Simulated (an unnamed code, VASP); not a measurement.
# Cross-check of Pt2SeS between VASP and the unnamed code, part 3 of 3

One calculation is typed for both programs; each brings its own data sets. How far apart do they land? The cell is generated by rule, not measured, and may not be a known phase. The cell is taken from a series of runs on this material, whose earlier steps may have relaxed, scaled, displaced or heated it; both programs get it as it stands.

VASP 6.6.1 and the unnamed code.

So far: Starting point; the unnamed code: zone-centre phonons, PBEsol; VASP: zone-centre phonons, PBEsol.

**3. VASP: zone-centre phonons, PBEsol (continued)**

Level of this step: PBEsol; plane waves and PAW (Pt, S, Se); invented cell (VASP).

Numbers of over 12 decimals in the logs are rounded to 6 here.

OUTCAR, selected parts (step 3):

```text
ion  position               nearest neighbor table
   1  0.000  0.500  0.011-   3 2.32   3 2.32   4 2.41   4 2.41
   2  0.500  0.000  0.489-   3 2.32   3 2.32   4 2.41   4 2.41
   3  0.000  0.000  0.250-   1 2.32   2 2.32   1 2.32   2 2.32
   4  0.000  0.000  0.750-   1 2.41   2 2.41   1 2.41   2 2.41

  LATTYP: Found a simple tetragonal cell.
 ALAT       =     3.5591489253
 C/A-ratio  =     1.7520990869

 Subroutine GETGRP returns: Found  8 space group operations
 (whereof  4 operations were pure point group operations)

The static configuration has the point symmetry C_2v.
 The point group associated with its full space group is D_2d.

 Found     60 irreducible k-points:

   k-points           NKPTS =     60   k-points in BZ     NKDIM =     60   number of bands    NBANDS=     22

   dimension x,y,z NGX =    28 NGY =   28 NGZ =   48
   dimension x,y,z NGXF=    56 NGYF=   56 NGZF=   96

   ENCUT  =  500.0 eV  36.75 Ry    6.06 a.u.   6.49  6.49 11.37*2*pi/ulx,y,z

   NELECT =      32.0000    total number of electrons

 k-points in reciprocal lattice and weights: Automatic mesh
   0.00000000  0.00000000  0.00000000       0.003
   0.12500000  0.00000000  0.00000000       0.010
   0.25000000  0.00000000  0.00000000       0.010
   0.37500000  0.00000000  0.00000000       0.010
   0.50000000  0.00000000  0.00000000       0.005
   0.12500000  0.12500000  0.00000000       0.010
   0.25000000  0.12500000  0.00000000       0.021
   0.37500000  0.12500000  0.00000000       0.021
   0.50000000  0.12500000  0.00000000       0.010
[...]
0.50000000  0.37500000  0.50000000       0.010
   0.50000000  0.50000000  0.50000000       0.003

 average (electrostatic) potential at core
       1 -67.4328       2 -67.4328       3 -86.5080       4 -52.8541

 POSITION                                       TOTAL-FORCE (eV/Angst)
 -----------------------------------------------------------------------------------
      0.00000      1.77957      0.06703         0.000000      0.000000      0.000128
      1.77957      0.00000      3.05096         0.000000      0.000000     -0.000128
      0.00000      0.00000      1.55900         0.000000      0.000000     -0.000000
      0.00000      0.00000      4.67699         0.000000      0.000000      0.000000
 -----------------------------------------------------------------------------------
    total drift:                                0.000000      0.000000     -0.000000

 MACROSCOPIC STATIC DIELECTRIC TENSOR (including local field effects in DFT)
 ------------------------------------------------------
          14.316108     0.000000     0.000000
           0.000000    14.316108     0.000000
           0.000000     0.000000    22.943579
 ------------------------------------------------------

 PIEZOELECTRIC TENSOR (including local field effects)  for field in x, y, z        (C/m^2)
          XX          YY          ZZ          XY          YZ          ZX
  --------------------------------------------------------------------------------
  x     0.00000     0.00000     0.00000     0.00000     0.00000     0.05577
  y     0.00000     0.00000     0.00000     0.00000    -0.05577     0.00000
  z     0.03787    -0.03787     0.00000     0.00000     0.00000     0.00000

 BORN EFFECTIVE CHARGES (including local field effects) (in |e|, cummulative output)
 ---------------------------------------------------------------------------------
 ion    1
    1    -2.27072     0.00000     0.00000
    2     0.00000     0.48339     0.00000
    3     0.00000     0.00000    -1.03478
 ion    2
    1     0.48339     0.00000     0.00000
    2     0.00000    -2.27072     0.00000
    3     0.00000     0.00000    -1.03478
 ion    3
    1     0.64369     0.00000     0.00000
    2     0.00000     0.64369     0.00000
    3     0.00000     0.00000     1.14506
 ion    4
    1     1.14364     0.00000     0.00000
    2     0.00000     1.14364     0.00000
    3     0.00000     0.00000     0.92451

 Eigenvectors and eigenvalues of the dynamical matrix
 ----------------------------------------------------

   1 f  =   12.931805 THz    81.252925 2PiTHz  431.358571 cm-1    53.481623 meV
             X         Y         Z           dx          dy          dz
      0.000000  1.779574  0.067027    -0.000000   -0.000000    0.145098
      1.779574  0.000000  3.050964    -0.000000   -0.000000    0.145098
      0.000000  0.000000  1.558995     0.000000    0.000000   -0.965679
      0.000000  0.000000  4.676986     0.000000    0.000000    0.159241

   2 f  =   10.855135 THz    68.204824 2PiTHz  362.088325 cm-1    44.893210 meV
             X         Y         Z           dx          dy          dz
      0.000000  1.779574  0.067027    -0.081244   -0.301716   -0.000000
      1.779574  0.000000  3.050964    -0.217282   -0.112815    0.000000
      0.000000  0.000000  1.558995     0.518011    0.719305    0.000000
      0.000000  0.000000  4.676986     0.139145    0.193215   -0.000000

   3 f  =   10.855135 THz    68.204824 2PiTHz  362.088325 cm-1    44.893210 meV
             X         Y         Z           dx          dy          dz
      0.000000  1.779574  0.067027    -0.112815    0.217282    0.000000
      1.779574  0.000000  3.050964    -0.301716    0.081244   -0.000000
      0.000000  0.000000  1.558995     0.719305   -0.518011    0.000000
      0.000000  0.000000  4.676986     0.193215   -0.139145   -0.000000

   4 f  =    8.627904 THz    54.210718 2PiTHz  287.795892 cm-1    35.682127 meV
             X         Y         Z           dx          dy          dz
      0.000000  1.779574  0.067027    -0.000000   -0.000000    0.299456
      1.779574  0.000000  3.050964    -0.000000   -0.000000    0.299456
      0.000000  0.000000  1.558995    -0.000000   -0.000000   -0.059075
      0.000000  0.000000  4.676986     0.000000    0.000000   -0.903970

   5 f  =    6.887712 THz    43.276772 2PiTHz  229.749349 cm-1    28.485276 meV
             X         Y         Z           dx          dy          dz
      0.000000  1.779574  0.067027    -0.002398    0.329160   -0.000000
      1.779574  0.000000  3.050964    -0.012153    0.064939    0.000000
      0.000000  0.000000  1.558995    -0.014016    0.379629   -0.000000
      0.000000  0.000000  4.676986     0.031803   -0.861370   -0.000000

   6 f  =    6.887712 THz    43.276772 2PiTHz  229.749349 cm-1    28.485276 meV
             X         Y         Z           dx          dy          dz
      0.000000  1.779574  0.067027     0.064939    0.012153    0.000000
      1.779574  0.000000  3.050964     0.329160    0.002398   -0.000000
      0.000000  0.000000  1.558995     0.379629    0.014016   -0.000000
      0.000000  0.000000  4.676986    -0.861370   -0.031803   -0.000000

   7 f  =    4.919799 THz    30.912011 2PiTHz  164.106842 cm-1    20.346646 meV
             X         Y         Z           dx          dy          dz
      0.000000  1.779574  0.067027    -0.000000    0.000000   -0.707107
      1.779574  0.000000  3.050964     0.000000    0.000000    0.707107
      0.000000  0.000000  1.558995     0.000000   -0.000000   -0.000000
      0.000000  0.000000  4.676986    -0.000000    0.000000   -0.000000

   8 f  =    2.917748 THz    18.332750 2PiTHz   97.325591 cm-1    12.066830 meV
             X         Y         Z           dx          dy          dz
      0.000000  1.779574  0.067027    -0.674425   -0.286432    0.000000
      1.779574  0.000000  3.050964     0.531035    0.363775   -0.000000
      0.000000  0.000000  1.558995     0.068060   -0.036711    0.000000
      0.000000  0.000000  4.676986     0.182078   -0.098210    0.000000

   9 f  =    2.917748 THz    18.332750 2PiTHz   97.325591 cm-1    12.066830 meV
             X         Y         Z           dx          dy          dz
      0.000000  1.779574  0.067027     0.363775   -0.531035   -0.000000
      1.779574  0.000000  3.050964    -0.286432    0.674425   -0.000000
      0.000000  0.000000  1.558995    -0.036711   -0.068060   -0.000000
      0.000000  0.000000  4.676986    -0.098210   -0.182078   -0.000000

  10 f/i=    0.000197 THz     0.001237 2PiTHz    0.006566 cm-1     0.000814 meV
             X         Y         Z           dx          dy          dz
      0.000000  1.779574  0.067027     0.552560    0.289715    0.000000
      1.779574  0.000000  3.050964     0.552527    0.289733    0.000000
      0.000000  0.000000  1.558995     0.224000    0.117453    0.000000
      0.000000  0.000000  4.676986     0.351521    0.184318    0.000000

  11 f/i=    0.000197 THz     0.001237 2PiTHz    0.006566 cm-1     0.000814 meV
             X         Y         Z           dx          dy          dz
      0.000000  1.779574  0.067027     0.289733   -0.552527    0.000000
      1.779574  0.000000  3.050964     0.289715   -0.552560    0.000000
      0.000000  0.000000  1.558995     0.117453   -0.224000    0.000000
      0.000000  0.000000  4.676986     0.184318   -0.351521    0.000000

  12 f/i=    0.000806 THz     0.005062 2PiTHz    0.026871 cm-1     0.003332 meV
             X         Y         Z           dx          dy          dz
      0.000000  1.779574  0.067027    -0.000000   -0.000000    0.623917
      1.779574  0.000000  3.050964    -0.000000   -0.000000    0.623917
      0.000000  0.000000  1.558995    -0.000000   -0.000000    0.252933
      0.000000  0.000000  4.676986    -0.000000   -0.000000    0.396838

 MACROSCOPIC STATIC DIELECTRIC TENSOR IONIC CONTRIBUTION
 ------------------------------------------------------
           2.298988     0.000000     0.000000
           0.000000     2.298988    -0.000000
           0.000000    -0.000000     0.304258
 ------------------------------------------------------

 ELASTIC MODULI CONTR FROM IONIC RELAXATION (kBar)
 Direction    XX          YY          ZZ          XY          YZ          ZX
 --------------------------------------------------------------------------------
 XX        -434.9116    429.6613     -1.8492      0.0000      0.0000      0.0000
 YY         429.6613   -434.9116     -1.8492      0.0000     -0.0000     -0.0000
 ZZ          -1.8492     -1.8492     -1.3026      0.0000      0.0000     -0.0000
 XY           0.0000      0.0000      0.0000      0.0000      0.0000      0.0000
 YZ           0.0000     -0.0000      0.0000      0.0000   -942.8991      0.0000
 ZX           0.0000     -0.0000     -0.0000      0.0000      0.0000   -854.3467
 --------------------------------------------------------------------------------

 PIEZOELECTRIC TENSOR IONIC CONTR  for field in x, y, z        (C/m^2)
          XX          YY          ZZ          XY          YZ          ZX
  --------------------------------------------------------------------------------
  x     0.00000    -0.00000    -0.00000     0.00000     0.00000    -0.17976
  y    -0.00000     0.00000    -0.00000     0.00000     0.18452    -0.00000
  z    -0.00013     0.00013     0.00000     0.00000    -0.00000    -0.00000
```

With a direct gap this small, the dielectric response converges slowly with the mesh, so tensor and charges are uncertain; a mesh that holds the point of the least gap tends to give too large a tensor.

**4. Side by side**

Known differences besides the potentials themselves: fixed occupations in the unnamed code, narrow Gaussian smearing in VASP; VASP's response is taken on the typed mesh, the unnamed code refines its own for the field response alone; the data sets hold 58 valence electrons in the unnamed code (on its default PAW (the set named soft_2) files) and 32 in VASP; the cutoff is 420 eV in the unnamed code and 500 eV in VASP; the unnamed code makes its cores anew for this functional, VASP keeps those of its PBE data sets. Total energies have different zeros and are not compared.

The two programs side by side:

| quantity | unnamed code | VASP | difference |
| --- | --- | --- | --- |
| ε∞ xx | 13.56 | 14.32 | -5.25 % |
| ε∞ yy | 13.56 | 14.32 | -5.25 % |
| ε∞ zz | 21.19 | 22.94 | -7.65 % |
| Born charge of Pt1 (mean of the diagonal) (e) | -0.97 | -0.94 | -0.03 |
| Born charge of S3 (mean of the diagonal) (e) | 0.87 | 0.81 | +0.06 |
| Born charge of Se4 (mean of the diagonal) (e) | 1.07 | 1.07 | 0.00 |
| optical mode 1 to 2 (cm⁻¹) | 97.8 | 97.3 | +0.47 % |
| optical mode 3 (cm⁻¹) | 163.2 | 164.1 | -0.56 % |
| optical mode 4 to 5 (cm⁻¹) | 229.0 | 229.7 | -0.33 % |
| optical mode 6 (cm⁻¹) | 286.2 | 287.8 | -0.57 % |
| optical mode 7 to 8 (cm⁻¹) | 361.3 | 362.1 | -0.23 % |
| optical mode 9 (cm⁻¹) | 431.2 | 431.4 | -0.03 % |

Modes are paired by rising frequency, not by their patterns, so a pair may set unlike modes beside each other; they are those without the splitting of longitudinal modes.

**5. What came out**

- difference in ε∞ zz (zone-centre phonons, PBEsol): -7.6 %

What this shows: The difference in ε∞ zz is -7.6 % (zone-centre phonons, PBEsol), beyond the 5 % picked in this series as the mark of a large difference. The data sets hold unlike numbers of valence electrons (58 in the unnamed code and 32 in VASP), so part of the differences may come from the potentials. What causes the difference of the zone-centre phonons, PBEsol pair stays open here. Such differences can come from data sets, numerical settings and the points named under the comparisons, not from the functional's error against experiment.

Wall times of the underlying runs (PBEsol, Pt2SeS, 4 atoms, k-mesh 8×8×6), on shared hosts:

| program | run | cutoff | hardware | wall time |
| --- | --- | --- | --- | --- |
| VASP | DFPT phonons and dielectric response | 500 eV | 2 MPI ranks of Intel Xeon 6975P-C (Granite Rapids) | not given |
| unnamed code | DFPT phonons | 420 eV | 8 threads of Arm Neoverse N1 | 2.9 min |

**Correction: too coarse a k mesh for the dielectric tensor**

The dielectric tensor of VASP's phonon run of Pt2SeS at PBEsol comes from a 8×8×6 mesh. It converges far more slowly with the k mesh than the energy does, because the transitions with the least energy weigh most and often lie in a small part of the zone. VASP doesn't warn of that, so only denser meshes can show it.

The rerun has a denser mesh (without the modes, to save time). Changes to INCAR:

```diff
-IBRION = 8
-KPAR = 2
+KPAR = 16
```

KPOINTS:

```
Automatic mesh
0
Gamma
16 16 12
0 0 0
```

KPAR shares the k points among the ranks. Before and after:

| run | k mesh | ε∞ xx | ε∞ zz |
| --- | --- | --- | --- |
| first run | 8×8×6 | 14.316 | 22.944 |
| the same again | 8×8×6 | 14.316 | 22.944 |
| test | 12×12×9 | 13.877 | 21.619 |
| rerun | 16×16×12 | 13.784 | 21.756 |

The last step of the series changes these results by at most 0.138 in ε∞, which is about how well the rerun is converged in this setting. The first run was on 2 MPI ranks of Intel Xeon 6975P-C (Granite Rapids), shared host. The new runs used another build of VASP 6.6.1, on 16 MPI ranks of AMD EPYC (Zen 3) in a virtual machine, shared host.

ε∞ xx goes from 14.316 to 13.784 (-3.7 %) and ε∞ zz goes from 22.944 to 21.756 (-5.2 %). The new values replace the first ones. The other numbers above are still those of the first settings.

Beside the unnamed code, whose run is unchanged and keeps its own mesh (differences are the unnamed code less VASP):

| quantity | unnamed code | VASP, first | VASP, rerun | difference, first | difference, rerun |
| --- | --- | --- | --- | --- | --- |
| ε∞ xx | 13.564 | 14.316 | 13.784 | -0.752 | -0.221 |
| ε∞ zz | 21.189 | 22.944 | 21.756 | -1.755 | -0.567 |
| mean Born charge of the first Pt (e) | -0.970 | -0.941 | -0.976 | -0.029 | +0.006 |
| mean Born charge of the first S (e) | 0.870 | 0.811 | 0.847 | +0.059 | +0.023 |
| mean Born charge of the first Se (e) | 1.070 | 1.071 | 1.104 | 0.000 | -0.034 |

The rerun lies closer to the unnamed code in some rows, and farther from it in others.

[Lines on the potential files, build, host, timing and source positions are cut from VASP's logs without a mark.]

[Logs are printed without paths, hosts, clocks, repeated set-up lines and the standing remarks that a program may print on its own settings, such as how far it seeks lower states.]

[Hosts, paths, dates, database ids (printed as entryN), source tags and the programs' standing remarks are cut or masked in the printed files.]

[VASP runs that did not converge can be left out without a line of their own.]
